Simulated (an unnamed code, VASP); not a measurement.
# W2C in two plane-wave programs

Wanted: the spread between two codes on one cell, functional and k mesh. The cell is taken from a series of runs on this material, whose earlier steps may have relaxed, scaled, displaced or heated it; both programs get it as it stands.

Method: plane waves, with VASP 6.6.1 beside it; PBE, in the unnamed code.

## Step 1: The structure

The cell holds 3 atoms: 1 C and 2 W. Cell: a = 2.874 Å, b = 2.917 Å, c = 28.600 Å, α = 90.0°, β = 90.0°, γ = 119.5°. Vacuum lies along c.

## Step 2: unnamed code: zone-centre phonons, PBE

The unnamed code runs on its PAW soft_1 files.

Second derivatives magnify differences that forces hide, and they need a tight electronic threshold.

input.yaml

```yaml
crystal:
  lattice:
    - [2.8739283236, 0.0, 0.0]
    - [-1.4369641618, 2.5386728357, 0.0]
    - [0.0, 0.0, 28.6]
  atoms:
    - { symbol: C, position: [0.0, 0.0, 0.3496503497] }
    - { symbol: W, position: [0.3291736626, 0.6583473252, 0.3950718995] }
    - { symbol: W, position: [0.6708263374, 0.3416526748, 0.3042287999] }
  periodic: [true, true, false]
kpoints:
  mp_grid: { grid: [18, 18, 1] }
hamiltonian:
  xc: pbe
  pseudopotentials: { kind: paw, paw: { folder: soft_1 } }
scf:
  occupations: { method: methfessel_paxton, width: 0.2 }
output:
  eigenvalues: true
phonons:
  method: dfpt
```

Command:

```
$ dft run input.yaml --threads 4 --pin off --max-ram 16384MiB --backend cpu --events-out ev --progress --plain --runs-dir out
```

Numbers of over 12 decimals in the logs are rounded to 6 here.

Log:

```text
Warning: crystal.symmetry: narrowed to the stabiliser of the run's FFT grids — unitary ops 4 → 2. A phonons.method: dfpt run fills in the rows of the dynamical matrix that it does not solve by its symmetry operations, which is exact only for operations that map its FFT grids onto themselves: filled in by any other, the frequencies could depend on the order in which like atoms are typed, or, by more than the grids' own error, on where the crystal sits among the grids' points. Excluded: 2 operations. The run can therefore solve more perturbations, solve them on more k-points, or both, and cost more. [rest of the remark cut]
Engine: dft, aarch64-unknown-linux-gnu
Pseudopotentials: kind: paw
Pseudopotential: C, paw, valence charge 4, recommended cutoff 420 eV (normal), soft_1/C.paw
Pseudopotential: W, paw, valence charge 14, recommended cutoff 420 eV (normal), soft_1/W.paw
Functional definition: PBE
  parameter kappa = 0.804
  parameter beta = 0.066725
  exchange = pbe_x(kappa = kappa, mu = beta*pi^2/3)
  correlation = pbe_c(beta = beta)
Crystal: 3 atoms, lattice volume = 208.665 Å³
Basis set: ecut = 420 eV, 4055 PW (Γ), exchange–correlation on 40×40×384 points (8 copies of the dense FFT grid, shifted against one another)
Bands: 20, of which v1, the nominal top of the filled ones, is band 16 counted from 1 (15 counted from 0)
Symmetry: 4 space group operations
k-points: 91 of 324 (irreducible under 2 space group operations, time reversal used)
Non-local potential: C, projectors of the file, l = 0: 2, l = 1: 2, l = 2: 1
Non-local potential: W, projectors of the file, l = 0: 3, l = 1: 2, l = 2: 2, l = 3: 1
PAW form: soft (Blöchl's): semilocal exchange-correlation on the pseudo side does not see the compensation charge
PAW one-centre angular grid: C, 110 points (default); XC on 64 Gauss nodes
PAW one-centre angular grid: W, 590 points (default); XC on 64 Gauss nodes
Initial density: superposition of atomic densities (neutral atoms: chi_scale 0, normalization atom)
Initial wavefunctions: pseudopotential atomic-orbital guess
Functional: x = pbe(κ = 0.804, μ = 0.219515), c = pbe(β = 0.066725)
SCF iter   1: F=—  HF=-21022.460615 eV  |F-HF|=—  |Δ(HF+E_count)|=         —  Δρ=5.35e-2  dr2=1.37e1  ethr=3.10e-3  ⟨swp⟩=11.7  Hψ=32860  notcnv=0
automatic band count: the SCF goes on with 24 bands, as 20 were too few: they end inside the smearing window of the response
preconditioner: auto → LDOS  [metal: Δε(μ)=0.018 eV  Ē_g=9.373 eV  σ=0.200 eV  W_gap=0.07  n_scr=18 (ndim 8)  ℏωp=10.3 eV  f_vac=0.739  D(μ)=1.71/eV (n_scr^D=10)  β→1.0]
SCF iter   2: F=—  HF=-21023.430710 eV  |F-HF|=—  |Δ(HF+E_count)|=   9.70e-1  S|Δr|=    0.00e0  Δρ=6.26e-2  dr2=1.93e1  ethr=3.10e-3  ⟨swp⟩=5.7  Hψ=7782  notcnv=0  defer=255
SCF iter   3: F=—  HF=-21019.739625 eV  |F-HF|=—  |Δ(HF+E_count)|=    3.69e0  S|Δr|=    0.00e0  Δρ=1.05e-2  dr2=2.46e-1  ethr=3.10e-3  ⟨swp⟩=4.2  Hψ=6488  notcnv=0  defer=196
SCF iter   4: F=—  HF=-21019.704439 eV  |F-HF|=—  |Δ(HF+E_count)|=   3.52e-2  S|Δr|=    0.00e0  Δρ=1.83e-3  dr2=7.20e-3  ethr=7.68e-4  ⟨swp⟩=3.3  Hψ=5016  notcnv=0  defer=233
SCF iter   5: F=—  HF=-21019.705744 eV  |F-HF|=—  |Δ(HF+E_count)|=   1.30e-3  S|Δr|=    0.00e0  Δρ=4.82e-4  dr2=6.38e-4  ethr=2.25e-5  ⟨swp⟩=4.2  Hψ=4797  notcnv=0  defer=233
SCF iter   6: F=—  HF=-21019.705846 eV  |F-HF|=—  |Δ(HF+E_count)|=   1.02e-4  S|Δr|=    0.00e0  Δρ=1.82e-4  dr2=4.49e-5  ethr=1.99e-6  ⟨swp⟩=3.9  Hψ=4030  notcnv=0  defer=233
SCF iter   7: F=—  HF=-21019.705904 eV  |F-HF|=—  |Δ(HF+E_count)|=   5.81e-5  S|Δr|=    0.00e0  Δρ=3.11e-5  dr2=1.88e-6  ethr=1.40e-7  ⟨swp⟩=3.9  Hψ=4509  notcnv=0  defer=233
SCF iter   8: F=—  HF=-21019.706029 eV  |F-HF|=—  |Δ(HF+E_count)|=   1.26e-4  S|Δr|=    0.00e0  Δρ=6.58e-6  dr2=5.76e-8  ethr=5.89e-9  ⟨swp⟩=4.0  Hψ=4719  notcnv=0  defer=235
SCF iter   9: F=—  HF=-21019.706030 eV  |F-HF|=—  |Δ(HF+E_count)|=   1.73e-7  S|Δr|=    0.00e0  Δρ=8.95e-7  dr2=1.20e-9  ethr=1.80e-10  ⟨swp⟩=3.9  Hψ=4549  notcnv=0  defer=235
SCF iter  10: F=—  HF=-21019.706030 eV  |F-HF|=—  |Δ(HF+E_count)|=   1.16e-8  S|Δr|=    0.00e0  Δρ=1.70e-7  dr2=6.95e-11  ethr=3.76e-12  ⟨swp⟩=4.3  Hψ=4991  notcnv=0  defer=235
SCF iter  11: F=-21019.706030 eV  HF=-21019.706030 eV  |F-HF|=1.09e-11  |Δ(HF+E_count)|=  7.46e-10  S|Δr|=    0.00e0  Δρ=4.87e-8  dr2=3.75e-12  ethr=1.00e-12  ⟨swp⟩=26.0  Hψ=22931  notcnv=0
SCF 1 converged in 11 iterations: F = -21019.706030 eV  dr2 = 3.75e-12
  greatest PAW one-centre occupation: 0.999 electrons in one spin orbital (limit 2), on the W atom at site 2 (counted from 0), in its partial waves of l = 0
DFPT response loops at Γ: preconditioner auto → none (partly filled bands, converged f_vac=0.744); β = 0.50; Broyden in place of MSR1
SCF converged after 11 iterations
Stability not checked: this state was not tested for a lower state beside it, because cold or Methfessel-Paxton smearing, or corrected tetrahedra, fill the levels in a way that the test cannot read (fill_not_monotonic; see scf.lower_state_search)
Free energy (F): -21019.706030 eV
Harris-Foulkes:  -21019.706030 eV  (|F-HF|=1.09e-11)
Internal energy: -21019.707015 eV  (E = F + TS)
E sigma→0 (E₀):  -21019.706276 eV
Entropy (-TS):   0.000986 eV (0.329 meV/atom)
Fermi energy:    -5.225892 eV
--- Per-component energies (eV) ---
  E_band       = -999.743143
  E_kinetic    = 927.318095
  E_local      = -73018.559961  (includes V_loc(G=0)·N_el)
  E_nonlocal   = -26.943509
  E_hartree    = 35983.734747
  E_xc         = -579.935057
  E_vxc        = -517.380646  (∫ρ·V_xc dr)
  E_paw        = -17255.159291  (= ΣΔE_a)
  E_vpaw       = -331.646825  (= ΣTr[D̂ρ^β])
  E_aug_tail   = 0.000308  (compensation charges beyond the density's cutoff)
  E_ewald      = 32949.837652
  E_smearing   = 0.000986  (= −TS)
  E_closure    = 0.000000  (closes the sum)
  Σ components = -21019.706030   (vs F -21019.706030, Δ=0.00e0)
--- Band table (eV; the first three rows and the last of 91) ---
  k-point 0: bands = [... 12 lower, -8.7097, -6.2970, -6.1951, -6.1244, -5.8561, -4.1378, -4.1017, -3.8261, ... 4 higher]
  k-point 1: bands = [... 12 lower, -8.6450, -6.4660, -6.2520, -6.0640, -5.7609, -4.3752, -4.2059, -3.7787, ... 4 higher]
  k-point 2: bands = [... 12 lower, -8.4896, -6.8375, -6.5115, -5.9117, -5.4817, -4.5693, -4.3427, -3.7211, ... 4 higher]
  k-point 90: bands = [... 12 lower, -7.7521, -6.9437, -6.5504, -5.7040, -4.2179, -3.3369, -2.3008, -1.1685, ... 4 higher]
  ° read free of the cell's end (the report's vacuum.weakly_bound_levels)
--- Phonons (Γ-DFPT): 9 representative perturbations + reference, on 91 of 324 k-points (Σ response iterations 46) ---
  ASR residual: 3.072e-5 → 0.000e0 eV/Å²; symmetrization residual: 9.161e-6 eV/Å²
  The last average, over the group as it would stand without the narrowing to the FFT grids, took up to 5.391e-7 eV/Å² of the zone centre's force constants
  ASR residual per site (eV/Å²): 3.07e-5 1.04e-5 1.01e-5
  Γ frequencies (cm⁻¹): 0.00 0.00 0.00 87.81 88.24 138.94 588.07 595.43 703.88
  non-analytic LO–TO correction: not included (Born effective charges unavailable; polar crystals: no LO–TO splitting at Γ)
```

It took 1.8 min on 4 threads of Arm Neoverse V2, shared host; peak memory 1.4 GiB.

In the SCF lines HF is the Harris–Foulkes energy and dr2 the Hartree energy of the density residual, in eV; the loop may stop once dr2 is under the threshold and the program's other checks hold. Hψ counts applications of the Hamiltonian.

(Continued in part 2 of 2.)

[Lines on the potential files, build, host, timing and source positions are cut from VASP's logs without a mark.]

[Logs are printed without paths, hosts, clocks, repeated set-up lines and the standing remarks that a program may print on its own settings, such as how far it seeks lower states.]

[Hosts, paths, dates, database ids (printed as entryN), source tags and the programs' standing remarks are cut or masked in the printed files.]

[VASP runs that did not converge can be left out without a line of their own.]
